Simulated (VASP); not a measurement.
AlGaN2:

```
Ga Al N
1.0
     3.16689    0.00000    5.07838
     3.16689    0.00000   -5.07838
    -3.16689    5.48522    0.00000
Ga Al N
4 4 8
Direct
  0.08298 0.58369 0.16667
  0.58298 0.08369 0.16667
  0.16631 0.16702 0.33333
  0.16631 0.16702 0.83333
  0.08298 0.58369 0.66667
  0.58298 0.08369 0.66667
  0.66631 0.66702 0.33333
  0.66631 0.66702 0.83333
  0.27369 0.39298 0.16667
  0.27369 0.39298 0.66667
  0.77369 0.89298 0.16667
  0.77369 0.89298 0.66667
  0.35702 0.97631 0.33333
  0.85702 0.47631 0.33333
  0.35702 0.97631 0.83333
  0.85702 0.47631 0.83333
```

The cell comes from a database or a generator and needn't be the stable form of this composition.

```yaml
Program: VASP 6.6.1
Task: relaxation of cell and atoms
Functional: LDA
Potentials_or_basis: VASP PAW LDA potentials, recommended
Cutoff: 300 eV
k_mesh: 3 × 3 × 3
Occupations: gaussian, width 0.02 eV
Spin: no spin polarisation
```

At the start: pressure -26.3 GPa; volume 11.03 Å³/atom.

**Question.** Where does the relaxation end?

**Answer.** After 20 steps the energy has fallen by 104.1 meV/atom and the volume is 9.97 Å³/atom (-9.6 %); space group P1 (No. 1).

The path:
| step | energy change (eV) | largest force (eV/Å) | pressure (GPa) | volume (Å³) |
| --- | --- | --- | --- | --- |
| 1 | 0.0000 | 1.0510 | -26.28 | 176.43 |
| 2 | 3.4028 | 0.6128 | 72.25 | 134.16 |
| 3 | -1.5646 | 0.9229 | -0.66 | 160.07 |
| 4 | -1.5693 | 0.9110 | 0.87 | 159.29 |
| 5 | -1.5690 | 0.9058 | 1.51 | 158.96 |
| 6 | -1.6492 | 0.3428 | 0.77 | 159.18 |
| 7 | -1.6556 | 0.1996 | 0.89 | 159.13 |
| 8 | -1.6605 | 0.0990 | -1.23 | 160.21 |
| 9 | -1.6619 | 0.1069 | -0.56 | 159.87 |
| 10 | -1.6641 | 0.0823 | 0.17 | 159.49 |
| 11 | -1.6641 | 0.0816 | 0.15 | 159.50 |
| 12 | -1.6651 | 0.0445 | 0.05 | 159.54 |
| 13 | -1.6652 | 0.0426 | 0.02 | 159.56 |
| 14 | -1.6656 | 0.0179 | -0.06 | 159.60 |
| 15 | -1.6657 | 0.0212 | -0.09 | 159.61 |
| 16 | -1.6657 | 0.0156 | 0.10 | 159.52 |
| 17 | -1.6658 | 0.0148 | 0.04 | 159.55 |
| 18 | -1.6658 | 0.0100 | -0.02 | 159.57 |
| 19 | -1.6658 | 0.0103 | -0.01 | 159.58 |
| 20 | -1.6658 | 0.0033 | 0.01 | 159.57 |

Final structure:
```
CELL_PARAMETERS angstrom
3.05547 0.00002 4.93529
3.05583 -0.00220 -4.93552
-3.05754 5.29140 0.00130
ATOMIC_POSITIONS crystal
Ga 0.08111 0.58239 0.16545
Ga 0.58587 0.08216 0.16658
Ga 0.16882 0.16725 0.33530
Ga 0.16701 0.16526 0.83151
Al 0.08126 0.58395 0.66695
Al 0.58590 0.08355 0.66806
Al 0.66721 0.66775 0.33492
Al 0.66530 0.66601 0.83145
N 0.27957 0.39752 0.16876
N 0.27469 0.40395 0.67020
N 0.77162 0.88348 0.16346
N 0.76626 0.88937 0.66428
N 0.36243 0.97876 0.34028
N 0.85605 0.48240 0.33956
N 0.35674 0.97136 0.82701
N 0.85018 0.47486 0.82623
```

Caveat: the k mesh is coarse (spacing up to 0.43 Å⁻¹), so the values aren't converged.

Timing: the LDA cell relaxation behind this (16 atoms in its input) took 18 min of wall time on one MPI rank of Intel Xeon Platinum 8488C (Sapphire Rapids). Command: `mpirun -np 1 vasp_std > vasp.out`. The host was shared with other jobs, which can slow a run.

A closer look at the VASP input:

A setting needs another look in the VASP run above. ENCUT = 300 eV lies below the default cutoff (ENMAX) of the N potential. An incomplete basis shows most in the stress, where it acts as a false pressure (Pulay stress), and so also in a relaxed cell. The usual choice for stresses is about 1.3 times the largest ENMAX.

The run was repeated with this line in the INCAR, all else as before:

```
ENCUT = 520
```

|  | first run | second run |
| --- | --- | --- |
| relaxed volume per atom (Å³) | 9.97 | 10.68 |
| relaxed length of the first cell vector (Å) | 5.805 | 5.946 |
| relaxed length of the third cell vector (Å) | 6.111 | 6.247 |
| gap on the k mesh (eV) | 3.63 | 3.18 |

With the change the relaxed volume per atom grows by 0.71 Å³ (7.1 %) and the gap falls by 0.45 eV. As far as this setting goes, the second run's values are the better ones. The other settings and the input cell are as before, and weren't tested.

Both runs used VASP 6.6.1, the later one in a build with local bug fixes that don't change this comparison. The second took 21 min on one core of an Intel Xeon 6975P-C, on a shared host.
